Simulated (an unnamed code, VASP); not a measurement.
# Two plane-wave programs on Se

File INCAR:

```
SYSTEM = Se
ALGO = Fast
EDIFF = 1E-7
EDIFFG = -0.04
ENCUT = 600
GGA = PE
IBRION = 2
ISIF = 3
ISMEAR = 0
LASPH = .True.
LCHARG = .False.
LREAL = .False.
LWAVE = .False.
NELM = 80
NSW = 90
PREC = Accurate
SIGMA = 0.1
```

Contents of KPOINTS:

```
k-points
0
Gamma
  4 4 4
  0 0 0
```

POSCAR

```
Se
1.0
    5.9801658726      0.0000000000      0.0000000000
    0.0000000000      5.9801658726      0.0000000000
    0.0000000000      0.0000000000      5.9801658726
Se
8
Direct
    0.5000000000      0.5000000000      0.5000000000
    0.0000000000      0.0000000000      0.0000000000
    0.2500000000      0.0000000000      0.5000000000
    0.5000000000      0.2500000000      0.0000000000
    0.5000000000      0.7500000000      0.0000000000
    0.7500000000      0.0000000000      0.5000000000
    0.0000000000      0.5000000000      0.7500000000
    0.0000000000      0.5000000000      0.2500000000
```

Input for the unnamed code:

```yaml
crystal:
  lattice:
    - [5.9801658726, 0.0, 0.0]
    - [0.0, 5.9801658726, 0.0]
    - [0.0, 0.0, 5.9801658726]
  atoms:
    - { symbol: Se, position: [0.5, 0.5, 0.5] }
    - { symbol: Se, position: [0.0, 0.0, 0.0] }
    - { symbol: Se, position: [0.25, 0.0, 0.5] }
    - { symbol: Se, position: [0.5, 0.25, 0.0] }
    - { symbol: Se, position: [0.5, 0.75, 0.0] }
    - { symbol: Se, position: [0.75, 0.0, 0.5] }
    - { symbol: Se, position: [0.0, 0.5, 0.75] }
    - { symbol: Se, position: [0.0, 0.5, 0.25] }
basis:
  ecutwfc: 420
kpoints:
  mp_grid: { grid: [4, 4, 4] }
hamiltonian:
  xc: pbe
scf:
  occupations: { method: gaussian, width: 0.1 }
  lower_state_search: "off"
output:
  forces: true
  stress: true
  eigenvalues: true
relax:
  adjacent_minimum: "off"
  f_tol: 0.04
  max_steps: 70
  cell: { stress_tol: 0.4 }
```

Alike in both runs: task relaxation of cell and atoms; functional PBE; k mesh 4 × 4 × 4; occupations gaussian, width 0.1 eV; no spin polarisation.

|  | VASP | unnamed code |
| --- | --- | --- |
| version | VASP 6.6.1 | unnamed code |
| potentials or method | VASP PAW PBE potentials, release 64 (Se) | scalar-relativistic, plane waves, PAW |
| plane-wave cutoff (eV) | 600 | 420 |
| valence electrons in the cell | 48 | 128 |

VASP gave:

```
gap on the k mesh at the Fermi level, each at its own relaxed structure (eV)  : none
relaxed volume (Å³/atom)                                                      : 20.93
relaxed length of the cell vector where the two differ most in proportion (Å) : 5.512
```

**Question.** What did the unnamed code give for the same quantities?

**Answer.** gap on the k mesh at the Fermi level, each at its own relaxed structure (eV): none; relaxed volume (Å³/atom): 20.89; relaxed length of the cell vector where the two differ most in proportion (Å): 5.508.

A gap of «none» marks a metal or a gap that the smearing closes. VASP's potentials hold 48 valence electrons a cell and the unnamed code's 128, so a difference there can come from the potentials and not from the codes.

Noted on VASP's run: the volume moved by over 15 %; too few bands were computed for a metal, which may touch its energy and stress.

Refining the calculation:

The output of the VASP run above holds a warning:

```
Your highest band is occupied at some k-points! Unless you are
performing a calculation for an insulator or semiconductor, without
unoccupied bands, you have included TOO FEW BANDS!! Please increase
the parameter NBANDS in file INCAR to ensure that the highest band
is unoccupied at all k-points. It is always recommended to include
a few unoccupied bands to accelerate the convergence of
molecular-dynamics runs (even for insulators or semiconductors),
since the presence of unoccupied bands improves wavefunction
prediction and helps to suppress 'band-crossings'.
```

With 29 bands the highest one wasn't always empty. A run without an empty band can't tell whether further states should be occupied, and if they should, its results are off.

So the calculation was run again with this line in the INCAR, and nothing else changed:

```
NBANDS = 41
```

The warning no longer appears.

|  | first run | second run |
| --- | --- | --- |
| energy per atom, σ → 0 (eV) | -2.7371 | -2.7410 |
| relaxed volume per atom (Å³) | 20.93 | 20.91 |
| relaxed length of the first cell vector (Å) | 5.512 | 5.510 |

With the change the energy per atom falls by 0.0039 eV. As far as this setting goes, the second run's values are the better ones. But the second run ends far from its input cell, whose plane waves it kept, so it should be relaxed again from there. The other settings and the input cell are as before, and weren't tested.

Both runs used VASP 6.6.1, the later one in a build with local bug fixes that don't change this comparison.
